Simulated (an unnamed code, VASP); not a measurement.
# Ti2SnC in two plane-wave programs

One calculation is typed for both programs; each brings its own data sets. How far apart do they land? The structure shown comes from an earlier run, which isn't shown and may have moved the atoms alone.

Calculated with the unnamed code; plane waves, with VASP 6.6.1 beside it; LDA.

## (1) The structure

Symmetry: P6_3/mmc, No. 194, hexagonal system. Conventional cell: a = 2.946 Å, b = 2.946 Å, c = 17.429 Å, α = 90.00°, β = 90.00°, γ = 120.00°. Ti has 3 C at 1.82 Å nearest. Nearest to Sn lie 6 Sn at 2.95 Å. C has 6 Ti at 1.82 Å nearest. Farther neighbours are not listed.

## (2) the unnamed code: elastic constants, LDA

The unnamed code runs on its default PAW (the set named soft_2) files.

Elastic constants are differences of stresses under small strains, so they test the stress and the mesh.

input.yaml reads:

```yaml
crystal:
  lattice:
    - [2.9463321132, 0.0, 0.0]
    - [-1.4731660566, 2.551598458, 0.0]
    - [0.0, 0.0, 17.4288369217]
  atoms:
    - { symbol: Ti, position: [0.3333333333, 0.6666666667, 0.037101442] }
    - { symbol: Ti, position: [0.3333333333, 0.6666666667, 0.462898558] }
    - { symbol: Ti, position: [0.6666666667, 0.3333333333, 0.537101442] }
    - { symbol: Ti, position: [0.6666666667, 0.3333333333, 0.962898558] }
    - { symbol: Sn, position: [0.3333333333, 0.6666666667, 0.75] }
    - { symbol: Sn, position: [0.6666666667, 0.3333333333, 0.25] }
    - { symbol: C, position: [0.0, 0.0, 0.0] }
    - { symbol: C, position: [0.0, 0.0, 0.5] }
kpoints:
  mp_grid: { grid: [1, 1, 1] }
hamiltonian:
  xc: lda
scf:
  occupations: { method: gaussian, width: 0.1 }
output:
  forces: true
  stress: true
  eigenvalues: true
elastic:
  mode: relaxed_ion
  stencil: two_point
```

Launch:

```sh
$ dft run input.yaml --threads 8 --pin off --max-ram 16384MiB --backend cpu --events-out ev --progress --plain --runs-dir out
```

Numbers of over 12 decimals in the logs are rounded to 6 here.

Output:

```text
Engine: dft, aarch64-unknown-linux-gnu
Pseudopotentials: kind: paw
Pseudopotential: Ti, paw, valence charge 12, recommended cutoff 420 eV (normal), Ti.paw
Pseudopotential: Sn, paw, valence charge 14, recommended cutoff 420 eV (normal), Sn.paw
Pseudopotential: C, paw, valence charge 4, recommended cutoff 420 eV (normal), C.paw
Functional definition: SPW92
  exchange = slater_x
  correlation = pw_c
Crystal: 8 atoms, lattice volume = 131.027 Å³
Basis set: ecut = 420 eV, 2507 PW (Γ)
Bands: 51, of which v1, the nominal top of the filled ones, is band 42 counted from 1 (41 counted from 0)
Symmetry: 24 space group operations
Space group: P63/mmc (ITA 194), of the structure as read, at distance tolerance 5.1e-5 Å
k-points: 1
Non-local potential: Ti, projectors of the file, l = 0: 3, l = 1: 2, l = 2: 3, l = 3: 1
Non-local potential: Sn, projectors of the file, l = 0: 2, l = 1: 2, l = 2: 2, l = 3: 2
Non-local potential: C, projectors of the file, l = 0: 2, l = 1: 2, l = 2: 1
PAW form: soft (Blöchl's): semilocal exchange-correlation on the pseudo side does not see the compensation charge
PAW frozen core: Ti, regenerated for the run's functional, and the local potential with it (the file was generated under x = pbe(κ = 0.804, μ = 0.219515), c = pbe(β = 0.066725))
PAW frozen core: Sn, regenerated for the run's functional, and the local potential with it (the file was generated under x = pbe(κ = 0.804, μ = 0.219515), c = pbe(β = 0.066725))
PAW frozen core: C, regenerated for the run's functional, and the local potential with it (the file was generated under x = pbe(κ = 0.804, μ = 0.219515), c = pbe(β = 0.066725))
PAW one-centre angular grid: Ti, 590 points (default); XC on 64 Gauss nodes
PAW one-centre angular grid: Sn, 590 points (default); XC on 64 Gauss nodes
PAW one-centre angular grid: C, 110 points (default); XC on 64 Gauss nodes
Initial density: superposition of atomic densities (neutral atoms: chi_scale 0, normalization atom), corrected by the library's trained network
Initial wavefunctions: pseudopotential atomic-orbital guess
Functional: x = slater, c = lda
SCF iter   1: F=—  HF=-22078.421067 eV  |F-HF|=—  |Δ(HF+E_count)|=         —  Δρ=7.53e-2  dr2=2.51e1  ethr=1.77e-3  ⟨swp⟩=6.0  Hψ=176  notcnv=0  defer=1
preconditioner: auto → Resta (q_TF=auto, 2.533 Å⁻¹)  ε∞=3.6  [insulator: Δε(μ)=0.875 eV  Ē_g=14.627 eV  σ=0.100 eV  W_gap=1.00  n_scr=32 (ndim 8)  ℏωp=23.4 eV  f_vac=0.000  D(μ)=0.00/eV (n_scr^D=0)  ε∞_Penn≈3.6]
SCF iter   2: F=—  HF=-22075.992051 eV  |F-HF|=—  |Δ(HF+E_count)|=    2.43e0  Δρ=5.51e-2  dr2=1.21e1  ethr=1.77e-3  ⟨swp⟩=3.0  Hψ=116  notcnv=0  defer=1
preconditioner: auto → Kerker (q_TF=auto, 2.533 Å⁻¹)  [metal: Δε(μ)=0.000 eV  Ē_g=9.196 eV  σ=0.100 eV  W_gap=0.00  n_scr=32 (ndim 8)  ℏωp=18.4 eV  f_vac=0.000  D(μ)=45.14/eV (n_scr^D=1110)]
SCF iter   3: F=—  HF=-22074.668274 eV  |F-HF|=—  |Δ(HF+E_count)|=    1.32e0  Δρ=2.44e-2  dr2=2.87e0  ethr=1.77e-3  ⟨swp⟩=3.0  Hψ=77  notcnv=0  defer=1
SCF iter   4: F=—  HF=-22074.072160 eV  |F-HF|=—  |Δ(HF+E_count)|=   5.96e-1  Δρ=3.78e-2  dr2=7.30e0  ethr=1.77e-3  ⟨swp⟩=3.0  Hψ=81  notcnv=0  defer=1  recentre
SCF iter   5: F=—  HF=-22074.387556 eV  |F-HF|=—  |Δ(HF+E_count)|=   3.15e-1  Δρ=4.78e-2  dr2=1.22e1  ethr=1.77e-3  ⟨swp⟩=3.0  Hψ=68  notcnv=0  defer=1
SCF iter   6: F=—  HF=-22073.857981 eV  |F-HF|=—  |Δ(HF+E_count)|=   5.30e-1  Δρ=3.24e-2  dr2=5.69e0  ethr=1.77e-3  ⟨swp⟩=2.0  Hψ=73  notcnv=0  defer=1
SCF iter   7: F=—  HF=-22073.744567 eV  |F-HF|=—  |Δ(HF+E_count)|=   1.13e-1  Δρ=1.80e-2  dr2=1.64e0  ethr=1.77e-3  ⟨swp⟩=2.0  Hψ=58  notcnv=0  defer=1
SCF iter   8: F=—  HF=-22073.718442 eV  |F-HF|=—  |Δ(HF+E_count)|=   2.61e-2  Δρ=7.17e-3  dr2=2.95e-1  ethr=1.77e-3  ⟨swp⟩=1.0  Hψ=59  notcnv=0  defer=1
SCF iter   9: F=—  HF=-22073.719579 eV  |F-HF|=—  |Δ(HF+E_count)|=   1.14e-3  Δρ=8.12e-3  dr2=3.64e-1  ethr=3.51e-4  ⟨swp⟩=1.0  Hψ=50  notcnv=0  defer=1
SCF iter  10: F=—  HF=-22073.713085 eV  |F-HF|=—  |Δ(HF+E_count)|=   6.49e-3  Δρ=1.29e-3  dr2=1.07e-2  ethr=3.51e-4  ⟨swp⟩=1.0  Hψ=50  notcnv=0  defer=1
[...]
SCF 36 converged in 19 iterations: F = -22073.713065 eV  dr2 = 6.71e-14
relax step   4: F+E_penalty+E_count = -22073.71306514 eV  Δ(F+E_penalty+E_count) = -6.312e-9 eV  max|allowed force component| = 2.174e-5 eV/Å  Δτ_max = 0.0001 Å  (19 SCF iters, accepted)
[...]
SCF iter   1: F=—  HF=-22073.713065 eV  |F-HF|=—  |Δ(HF+E_count)|=         —  Δρ=6.84e-9  dr2=9.51e-14  ethr=4.92e-12  ⟨swp⟩=1.0  Hψ=177  notcnv=0
iter 2 did not close the SCF: its close was put off for the readings that it lacked (scf_convergence_deferred on its scf_iter line)
SCF iter   2: F=-22073.713065 eV  HF=-22073.713065 eV  |F-HF|=1.09e-11  |Δ(HF+E_count)|=  7.28e-12  Δρ=3.86e-9  dr2=8.56e-14  ethr=1.19e-16 (applied; sched 1.00e-12)  ⟨swp⟩=4.0  Hψ=137  notcnv=0
iter 3 did not close the SCF: its close was put off for the readings that it lacked (scf_convergence_deferred on its scf_iter line)
SCF iter   3: F=-22073.713065 eV  HF=-22073.713065 eV  |F-HF|=0.00e0  |Δ(HF+E_count)|=  7.28e-12  Δρ=2.22e-9  dr2=1.70e-14  ethr=1.19e-16 (applied; sched 1.00e-12)  ⟨swp⟩=1.0  Hψ=51  notcnv=0
[...]
SCF iter   6: F=-22073.713065 eV  HF=-22073.713065 eV  |F-HF|=7.28e-12  |Δ(HF+E_count)|=    0.00e0  Δρ=9.74e-10  dr2=1.10e-15  ethr=1.00e-12  ⟨swp⟩=2.0  Hψ=114  notcnv=0
SCF 37 converged in 6 iterations: F = -22073.713065 eV  dr2 = 1.10e-15
SCF converged after 15 iterations
Free energy (F): -22073.712887 eV
Harris-Foulkes:  -22073.712887 eV  (|F-HF|=0.00e0)
Internal energy: -22073.433135 eV  (E = F + TS)
E sigma→0 (E₀):  -22073.573011 eV
Entropy (-TS):   -0.279752 eV (-34.969 meV/atom)
Fermi energy:    12.342710 eV
--- Per-component energies (eV) ---
  E_band       = -825.737966
  E_kinetic    = 1703.151025
  E_local      = -9603.268739  (includes V_loc(G=0)·N_el)
  E_nonlocal   = 64.345433
  E_hartree    = 4644.718440
  E_xc         = -1264.125397
  E_vxc        = -834.340867  (∫ρ·V_xc dr)
  E_paw        = -12189.371558  (= ΣΔE_a)
  E_vpaw       = -1445.062109  (= ΣTr[D̂ρ^β])
  E_aug_tail   = 0.000406  (compensation charges beyond the density's cutoff)
  E_ewald      = -5431.162007
  E_core_change = 2.279263  (= ΣΔE_core)
  E_smearing   = -0.279752  (= −TS)
  E_closure    = -0.000000  (closes the sum)
  Σ components = -22073.712887   (vs F -22073.712887, Δ=0.00e0)
--- Forces (eV/Å), atoms counted from 1 ---
  atom   1  Ti    -0.00000000    -0.00000000     0.00002800
  atom   2  Ti    -0.00000000    -0.00000000    -0.00002800
  atom   3  Ti     0.00000000     0.00000000     0.00002800
  atom   4  Ti     0.00000000     0.00000000    -0.00002800
  atom   5  Sn     0.00000000     0.00000000    -0.00000000
  atom   6  Sn    -0.00000000    -0.00000000    -0.00000000
  atom   7  C     -0.00000000    -0.00000000     0.00000000
  atom   8  C     -0.00000000     0.00000000    -0.00000000
  max |Σ_I F_I| component: 1.02e-20 eV/Å
--- Stress (GPa, compression-positive) ---
        0.000400      -0.000000       0.000000
       -0.000000       0.000400       0.000000
        0.000000       0.000000       0.002642
  P = ⅓ Tr σ = 0.0011 GPa (0.011 kbar)
--- Band table (eV) ---
  k-point 0: bands = [... 38 lower, 12.2849, 12.3007, 12.3007, 12.3008, 12.3008, 12.3772, 14.3438, 14.4611, ... 5 higher]
--- Elastic constants: 3 strain directions × 2 members + reference (group order 24) ---
  dense FFT box of the reference and of every strained cell: 20×20×120
  strains applied: 11, 33, 23; error gains: componentwise 1.00 (the most a stress slope's error grows in a printed constant), spectral 1.41 (1 for all six strains in a standard setting)
  reference relaxed by the batch: 2 steps; max|allowed force component| 6.57e-4 eV/Å at the deck's positions, 2.77e-5 at the last accepted step, 2.80e-5 by the solve of record
  largest displacement 8.0e-6 Å; the constants are those of the deck's cell at these positions:
  atoms:
    - { symbol: Ti, position: [0.333333, 0.666667, 0.037101] }
    - { symbol: Ti, position: [0.333333, 0.666667, 0.462899] }
    - { symbol: Ti, position: [0.666667, 0.333333, 0.537101] }
    - { symbol: Ti, position: [0.666667, 0.333333, 0.962899] }
    - { symbol: Sn, position: [0.333333, 0.666667, 0.750000] }
    - { symbol: Sn, position: [0.666667, 0.333333, 0.250000] }
    - { symbol: C, position: [0, 0, 0] }
    - { symbol: C, position: [0, 0, 0.500000] }
  C = ∂σ_k/∂η_j (tension-positive GPa; Voigt order 11 22 33 23 13 12):
       240.410    407.448    -11.340     -0.000     -0.000     -0.000
       407.448    240.410    -11.340      0.000      0.000     -0.000
       -11.409    -11.409    118.743     -0.000     -0.000      0.000
        -0.000      0.000      0.000      0.980      0.000     -0.000
        -0.000      0.000      0.000      0.000      0.980     -0.000
         0.000      0.000     -0.000      0.000      0.000    -83.519
  reference stress σ⁰ (GPa):     -0.000     -0.000     -0.003     -0.000     -0.000      0.000
  C* (energy form; C + prestress term) asymmetry max|C*_kj − C*_jk| = 7.165e-2 GPa — a small one proves nothing (zero by symmetry where the batch's group is 432, −43m or m−3m); a large one is finite-difference/SCF noise where every solve meets its electron count
  moduli (Voigt/Reuss/Hill, GPa): K = 152.11/82.37/117.24   G = -1.99/2.46/0.24   E = 0.71   ν = 0.499
  mechanically stable: NO (min eigenvalue of sym C = -167.04 GPa)
  the cell is mechanically unstable, and its weakest contacts join parallel layers: if it is meant as a slab among its images, read the layer's verdict in place of the crystal's
  the layer in its plane, per area (N/m: the tensor there times 17.4288 Å, the cell's volume per area; the error gains are the tensor's), 1 along (1.000, 0.000, 0.000), 2 along (-0.000, 1.000, 0.000):
    of the cell's 4 layers together, so a stiff one can hide an unstable one:
    C11 = 419.01   C22 = 419.01   C12 = 710.13   C66 = -145.56   C16 = -0.00   C26 = -0.00
  moduli of the layer (Voigt/Reuss/Hill, N/m): K = 564.57/564.57/564.57   G = -145.56/-145.56/-145.56   E = -784.53   ν = 1.695
  mechanically stable in its plane: NO (min eigenvalue of those constants = -291.13 N/m; a buckling out of the plane is not judged)
  strain η (Voigt 11):  stress-route row diagonal C_11 = 240.41 GPa, energy-path curvature d²(F+E_count+ΔE)/dδ²/Ω₀ = 239.01 GPa
         δ    σ_11 (GPa)             F (eV)   n_scf  n_hpsi   n_pw
    -2.000e-3      -0.4793      -22073.7125306       6     603   2499   relax 9 steps, max|allowed force component| 4.29e-6 eV/Å
     2.000e-3       0.4823      -22073.7123559       6     609   2511   relax 4 steps, max|allowed force component| 2.85e-5 eV/Å
  strain η (Voigt 33):  stress-route row diagonal C_33 = 118.74 GPa, energy-path curvature d²(F+E_count+ΔE)/dδ²/Ω₀ = 119.16 GPa
         δ    σ_33 (GPa)             F (eV)   n_scf  n_hpsi   n_pw
    -2.000e-3      -0.2417      -22073.7129065       6     597   2507   relax 3 steps, max|allowed force component| 1.22e-6 eV/Å
     2.000e-3       0.2333      -22073.7130100       6     595   2519   relax 3 steps, max|allowed force component| 1.29e-6 eV/Å
  strain η (Voigt 23):  stress-route row diagonal C_44 = 0.98 GPa, energy-path curvature d²(F+E_count+ΔE)/dδ²/Ω₀ = 1.42 GPa
         δ    σ_23 (GPa)             F (eV)   n_scf  n_hpsi   n_pw
    -2.000e-3      -0.0020      -22073.7130651       6     620   2511   relax 5 steps, max|allowed force component| 5.61e-6 eV/Å
     2.000e-3       0.0020      -22073.7130651       6     611   2511   relax 4 steps, max|allowed force component| 2.17e-5 eV/Å
```

It took 9.4 s on 8 threads of Arm Neoverse V2, shared host; peak memory 0.35 GiB.

Reading the cycles: dr2 is the Hartree energy of the density residual (eV), the measure of convergence; HF is the Harris–Foulkes estimate of the energy, which meets the free energy F at convergence.

## (3) VASP: elastic constants, LDA

The same cell, functional (in two slightly different forms), mesh and smearing now go to VASP, with its own data sets.

Lines of VASP's logs that name or quote its potential files are left out.

INCAR reads:

```
SYSTEM = Ti2SnC
PREC = Accurate
ENCUT = 600
EDIFF = 1E-08
NELM = 120
ISMEAR = 0
SIGMA = 0.1
LREAL = .FALSE.
ALGO = Normal
GGA = PW92
NBANDS = 52
LASPH = .TRUE.
LORBIT = 11
LWAVE = .FALSE.
LCHARG = .FALSE.
ISIF = 3
IBRION = 6
NFREE = 2
POTIM = 0.015
NSW = 1
GGA_COMPAT = .FALSE.
```

POSCAR reads:

```
Ti2SnC
1.0
    2.9463321132      0.0000000000      0.0000000000
   -1.4731660566      2.5515984580      0.0000000000
    0.0000000000      0.0000000000     17.4288369217
Ti Sn C
4 2 2
Direct
    0.3333333334      0.6666666668      0.0371009836
    0.3333333334      0.6666666668      0.4628990164
    0.6666666668      0.3333333334      0.5371009836
    0.6666666668      0.3333333334      0.9628990164
    0.3333333334      0.6666666668      0.7500000000
    0.6666666668      0.3333333334      0.2500000000
    0.0000000001      0.0000000001      0.0000000000
    0.0000000001      0.0000000001      0.5000000000
```

KPOINTS reads:

```
Automatic mesh
0
Gamma
1 1 1
0 0 0
```

The projector-augmented-wave data sets are Ti_sv, Sn_d and C (LDA family, release 64).

Launch:

```sh
$ mpirun -np 2 vasp_std
```

Output:

```text
[banner, memory and clock lines left out]
running    2 mpi-ranks, on    1 nodes
 distrk:  each k-point on    2 cores,    1 groups
 distr:  one band on    1 cores,    2 groups

 POSCAR found type information on POSCAR TiSnC
 POSCAR found :  3 types and       8 ions
|                                                                             |
|               ----> ADVICE to this user running VASP <----                  |
|                                                                             |
|     You enforced a specific xc type in the INCAR file but a different       |
|     [... a line on the potential file left out ...]
|     I HOPE YOU KNOW WHAT YOU ARE DOING!                                     |
|                                                                             |

 LDA part: xc-table for (Slater(with rela. corr.)+PW92), standard interpolation
 POSCAR, INCAR and KPOINTS ok, starting setup
 FFT: planning ... GRIDC
 FFT: planning ... GRID_SOFT
 FFT: planning ... GRID
 WAVECAR not read
 entering main loop
       N       E                     dE             d eps       ncg     rms          rms(c)
DAV:   1     0.131882916503E+04    0.13188E+04   -0.47043E+04   104   0.256E+03
DAV:   2     0.132756992752E+03   -0.11861E+04   -0.11599E+04   104   0.716E+02
DAV:   3    -0.808097210183E+02   -0.21357E+03   -0.20858E+03   120   0.264E+02
DAV:   4    -0.114920489528E+03   -0.34111E+02   -0.33750E+02   176   0.915E+01
DAV:   5    -0.116297766962E+03   -0.13773E+01   -0.13735E+01   144   0.168E+01    0.708E+01
DAV:   6    -0.929606441056E+02    0.23337E+02   -0.64640E+01   152   0.425E+01    0.324E+01
DAV:   7    -0.958249737604E+02   -0.28643E+01   -0.98536E+01   136   0.211E+01    0.820E+00
DAV:   8    -0.915256362123E+02    0.42993E+01   -0.59365E+00   140   0.152E+01    0.601E+00
DAV:   9    -0.946312052731E+02   -0.31056E+01   -0.53968E+00   144   0.111E+01    0.911E+00
DAV:  10    -0.911618995747E+02    0.34693E+01   -0.10392E+01   124   0.103E+01    0.498E+00
DAV:  11    -0.915116632211E+02   -0.34976E+00   -0.55910E-01   140   0.418E+00    0.616E+00
DAV:  12    -0.908785172962E+02    0.63315E+00   -0.60665E-02   128   0.148E+00    0.233E+00
DAV:  13    -0.908482837663E+02    0.30234E-01   -0.80230E-03   144   0.490E-01    0.190E+00
DAV:  14    -0.908282631141E+02    0.20021E-01   -0.24020E-01   144   0.537E-01    0.119E+00
[...]
DAV:  19    -0.908183583201E+02    0.18414E-03   -0.57892E-05   128   0.401E-02    0.612E-02
DAV:  20    -0.908183423481E+02    0.15972E-04   -0.71314E-06   152   0.131E-02    0.212E-02
DAV:  21    -0.908183394601E+02    0.28879E-05   -0.16034E-06   136   0.756E-03    0.133E-02
DAV:  22    -0.908183386589E+02    0.80123E-06   -0.36851E-07   136   0.342E-03    0.785E-03
DAV:  23    -0.908183382696E+02    0.38927E-06   -0.54701E-08   112   0.162E-03    0.232E-04
DAV:  24    -0.908183382987E+02   -0.29084E-07   -0.84531E-09    88   0.659E-04    0.332E-03
DAV:  25    -0.908183382440E+02    0.54715E-07   -0.74980E-09    96   0.493E-04    0.964E-05
DAV:  26    -0.908183382404E+02    0.35870E-08   -0.11748E-09    64   0.277E-04
   1 F= -.90818338E+02 E0= -.90677833E+02  d E =-.281011E+00
[...]
20 F= -.90818117E+02 E0= -.90677608E+02  d E =-.281016E+00
[...]
21 F= -.90818117E+02 E0= -.90677608E+02  d E =-.281018E+00
[...]
22 F= -.90812253E+02 E0= -.90671847E+02  d E =-.280812E+00
[...]
23 F= -.90812253E+02 E0= -.90671847E+02  d E =-.280813E+00
[...]
24 F= -.90815710E+02 E0= -.90675212E+02  d E =-.280996E+00
 Finite differences progress:
  Degree of freedom:  12/ 12
  Displacement:        1/  2
  Total:              23/ 24
 bond charge predicted
       N       E                     dE             d eps       ncg     rms          rms(c)
DAV:   1    -0.908191519736E+02   -0.34424E-02   -0.18925E+00   112   0.354E+00    0.105E+00
DAV:   2    -0.911374760886E+02   -0.31832E+00   -0.34673E-01   144   0.557E+00    0.342E+00
DAV:   3    -0.909111140754E+02    0.22636E+00   -0.69393E-01   144   0.343E+00    0.675E+00
[... 3 lines left out ...]
DAV:   7    -0.908188723727E+02   -0.40118E-03   -0.11239E-02   136   0.976E-01    0.526E-01
DAV:   8    -0.908182455292E+02    0.62684E-03   -0.39464E-03   128   0.627E-01    0.414E-01
DAV:   9    -0.908158279109E+02    0.24176E-02   -0.28592E-04   128   0.175E-01    0.961E-02
DAV:  10    -0.908157550262E+02    0.72885E-04   -0.25223E-04   136   0.754E-02    0.105E-01
DAV:  11    -0.908157139588E+02    0.41067E-04   -0.34364E-05   136   0.328E-02    0.119E-02
DAV:  12    -0.908157099668E+02    0.39920E-05   -0.59209E-06   152   0.146E-02    0.160E-02
DAV:  13    -0.908157099253E+02    0.41498E-07   -0.65573E-06   128   0.605E-03    0.126E-02
DAV:  14    -0.908157096374E+02    0.28792E-06   -0.22513E-06   144   0.344E-03    0.525E-03
DAV:  15    -0.908157095664E+02    0.70993E-07   -0.74462E-07   120   0.147E-03    0.461E-03
DAV:  16    -0.908157095293E+02    0.37062E-07   -0.16101E-07    64   0.818E-04    0.584E-04
DAV:  17    -0.908157095221E+02    0.72778E-08   -0.20531E-08    64   0.427E-04
  25 F= -.90815710E+02 E0= -.90675212E+02  d E =-.280996E+00
 Finite differences progress:
  Degree of freedom:  12/ 12
  Displacement:        2/  2
  Total:              24/ 24
```

## Rerun: too coarse a k mesh for elastic constants

The elastic constants of VASP's elastic run in step 3 come from the Γ point alone. They are small differences of stresses, which magnify any error of sampling. Where there is no gap, a strain also moves states across the Fermi level, and with few k points each crossing weighs heavily, so the shear constants above all can be far off. VASP doesn't warn of that. The tensor has a negative eigenvalue, which would make the crystal mechanically unstable.

Below, "first run" is VASP's elastic run in step 3. The reruns have denser meshes. The cell needs mending first: a single point on an 18×18×4 mesh shows a stress of up to 87.5 GPa on it. It is relaxed there (ISIF = 3; 2 runs), which takes its volume from 16.38 to 14.18 Å³ an atom, and the series runs on that cell. The relaxation frees the cell's shape and the atoms too, within their symmetry. So the new constants are those of the relaxed structure (space group No. 194), which lies 2.502 eV an atom below the first run's on that mesh, and needn't be the material's lowest.

The rerun's KPOINTS:

```
Automatic mesh
0
Gamma
24 24 6
0 0 0
```

The runs side by side:

| run | k mesh | volume (Å³/atom) | C33 (GPa) | C12 (GPa) | C13 (GPa) | C66 (GPa) |
| --- | --- | --- | --- | --- | --- | --- |
| first run | 1×1×1 | 16.38 | 114.7 | 385.8 | -13.0 | -77.7 |
| the same again | 1×1×1 | 16.38 | 117.5 | 386.0 | -12.3 | -77.7 |
| test | 12×12×4 | 14.18 | 290.5 | 95.6 | 85.2 | 101.2 |
| test | 16×16×4 | 14.18 | 299.8 | 91.4 | 86.0 | 102.9 |
| test | 20×20×4 | 14.18 | 294.5 | 98.5 | 86.2 | 96.3 |
| rerun | 24×24×6 | 14.18 | 297.5 | 91.6 | 86.2 | 103.1 |

The last three rows agree within 7.1 GPa, so the tabulated values have converged to about that. The first run was on 2 MPI ranks of Intel Xeon Platinum 8488C (Sapphire Rapids), shared host. The later ones used another build of VASP 6.6.1, on AMD EPYC (Zen 3, Zen 4 and Zen 5) in virtual machines on shared hosts.

C33 goes from 114.7 to 297.5 GPa, C12 goes from 385.8 to 91.6 GPa, C13 goes from -13.0 to 86.2 GPa and C66 goes from -77.7 to 103.1 GPa. The rerun's tensor is that of a stable crystal, so the instability came from the set-up. The first constants, modes and cell are no properties of Ti2SnC. The unnamed code's run of that pair had the same setting and wasn't repeated, so the pair only shows how the two programs differ on such a set-up.

(Part 1 of 2 ends here.)

[Lines on the potential files, build, host, timing and source positions are cut from VASP's logs without a mark.]

[Logs are printed without paths, hosts, clocks, repeated set-up lines and the standing remarks that a program may print on its own settings, such as how far it seeks lower states.]

[Hosts, paths, dates, database ids (printed as entryN), source tags and the programs' standing remarks are cut or masked in the printed files.]

[VASP runs that did not converge can be left out without a line of their own.]
